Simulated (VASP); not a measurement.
**Al5Sn: relaxation of cell and atoms with PBE**

Crystal: Al5Sn.

```xyz
6
Lattice="5.4143 0.0000 0.0000 -2.7071 4.6889 0.0000 0.0000 0.0000 4.3224" Properties=species:S:1:pos:R:3 pbc="T T T"
Al   -1.3536    2.3445    2.1612
Al    0.0000    3.1259    0.0000
Al    2.7071    1.5630    0.0000
Al    2.7071    0.0000    2.1612
Al    1.3536    2.3445    2.1612
Sn    0.0000    0.0000    0.0000
```

The cell was built by a generator and needn't be a form met in nature.

The cell isn't the ideal one: species swapped into the CeFe5 type (P6/mmm, No. 191).

```
Program                : VASP 6.6.1
Task                   : relaxation of cell and atoms
Functional             : PBE
Potentials or basis    : VASP PAW PBE potentials, release 64 (Al, Sn_d)
Cutoff                 : 600 eV
k mesh                 : 6 × 6 × 4
Occupations            : gaussian, width 0.1 eV
Spin                   : no spin polarisation
Dipole correction      : no
Further INCAR settings : ALGO = Normal; EDIFF = 1e-06; IBRION = 2; EDIFFG = -0.04; NSW = 90; ISIF = 3
```

```
Relaxed volume                         : 19.92 Å³/atom
Relaxed cell                           : a = 5.555 Å, b = 5.555 Å, c = 4.473 Å, α = 90.00°, β = 90.00°, γ = 120.00°
Space group after relaxing (to 0.05 Å) : P6/mmm (No. 191)
Energy gained by relaxing              : 31.6 meV/atom
Ionic steps                            : 3
Pressure after relaxing                : 0.0 GPa
```

Stress tensor (GPa, compression positive):
```
 0.04  0.00  0.00
 0.00  0.04  0.00
 0.00  0.00 -0.04
```

Step by step:
```csv
step,energy change (eV),largest force (eV/Å),pressure (GPa),volume (Å³)
1,0.0000,0.0000,6.55,109.73
2,-0.1800,0.0000,-1.21,122.03
3,-0.1896,0.0000,0.01,119.54
```

Final structure:
```cif
data_structure
_symmetry_space_group_name_H-M 'P 1'
_symmetry_Int_Tables_number 1
_cell_length_a 5.5554
_cell_length_b 5.5554
_cell_length_c 4.4726
_cell_angle_alpha 90.000
_cell_angle_beta 90.000
_cell_angle_gamma 120.000
_cell_volume 119.54
loop_
_atom_site_label
_atom_site_type_symbol
_atom_site_fract_x
_atom_site_fract_y
_atom_site_fract_z
_atom_site_occupancy
Al1 Al 0.00000 0.50000 0.50000 1
Al2 Al 0.33333 0.66667 0.00000 1
Al3 Al 0.66667 0.33333 0.00000 1
Al4 Al 0.50000 0.00000 0.50000 1
Al5 Al 0.50000 0.50000 0.50000 1
Sn1 Sn 0.00000 0.00000 0.00000 1
```

Levels at points of the mesh, in eV from the Fermi level:
| k point | band 13 | band 14 | band 15 | band 16 | band 17 | band 18 |
| --- | --- | --- | --- | --- | --- | --- |
| (0.00, 0.00, 0.00) | -3.36 | -1.88 | 1.02 | 2.28 | 2.28 | 2.64 |
| (0.50, 0.00, 0.00) | -1.04 | -0.26 | 0.69 | 0.93 | 0.97 | 1.08 |
| (0.00, 0.00, 0.50) | -2.20 | -2.20 | -1.90 | -1.90 | -1.09 | -1.09 |
| (0.50, 0.00, 0.50) | -3.22 | 1.68 | 1.98 | 2.06 | 2.09 | 2.16 |

It took 49 s on 1 thread of Intel(R) Xeon(R) 6975P-C (Granite Rapids), on a shared host, peak memory 0.31 GiB.

Caveat: the k mesh is coarse (spacing up to 0.36 Å⁻¹), so the values aren't converged; the bands computed are all filled at some k points, so no gap is given.

Refining the calculation:

The output of the VASP run above holds a warning:

```
Your highest band is occupied at some k-points! Unless you are
performing a calculation for an insulator or semiconductor, without
unoccupied bands, you have included TOO FEW BANDS!! Please increase
the parameter NBANDS in file INCAR to ensure that the highest band
is unoccupied at all k-points. It is always recommended to include
a few unoccupied bands to accelerate the convergence of
molecular-dynamics runs (even for insulators or semiconductors),
since the presence of unoccupied bands improves wavefunction
prediction and helps to suppress 'band-crossings'.
```

With 18 bands the highest one wasn't always empty. A run without an empty band can't tell whether further states should be occupied, and if they should, its results are off.

So the calculation was run again with this line in the INCAR, and nothing else changed:

```
NBANDS = 26
```

The warning no longer appears.

|  | first run | second run |
| --- | --- | --- |
| relaxed volume per atom (Å³) | 19.92 | 19.91 |
| relaxed length of the first cell vector (Å) | 5.555 | 5.555 |
| relaxed length of the third cell vector (Å) | 4.473 | 4.471 |

Here the values hardly move, which could only be known by checking.

Both runs used VASP 6.6.1, the later one in a build with local bug fixes. The second took 81 s on one core of an Intel Xeon 6975P-C, on a shared host.

Launch command:

```sh
cat potpaw_PBE.64/Al/POTCAR potpaw_PBE.64/Sn_d/POTCAR > POTCAR
mpirun -np 1 vasp_std > vasp.out
```
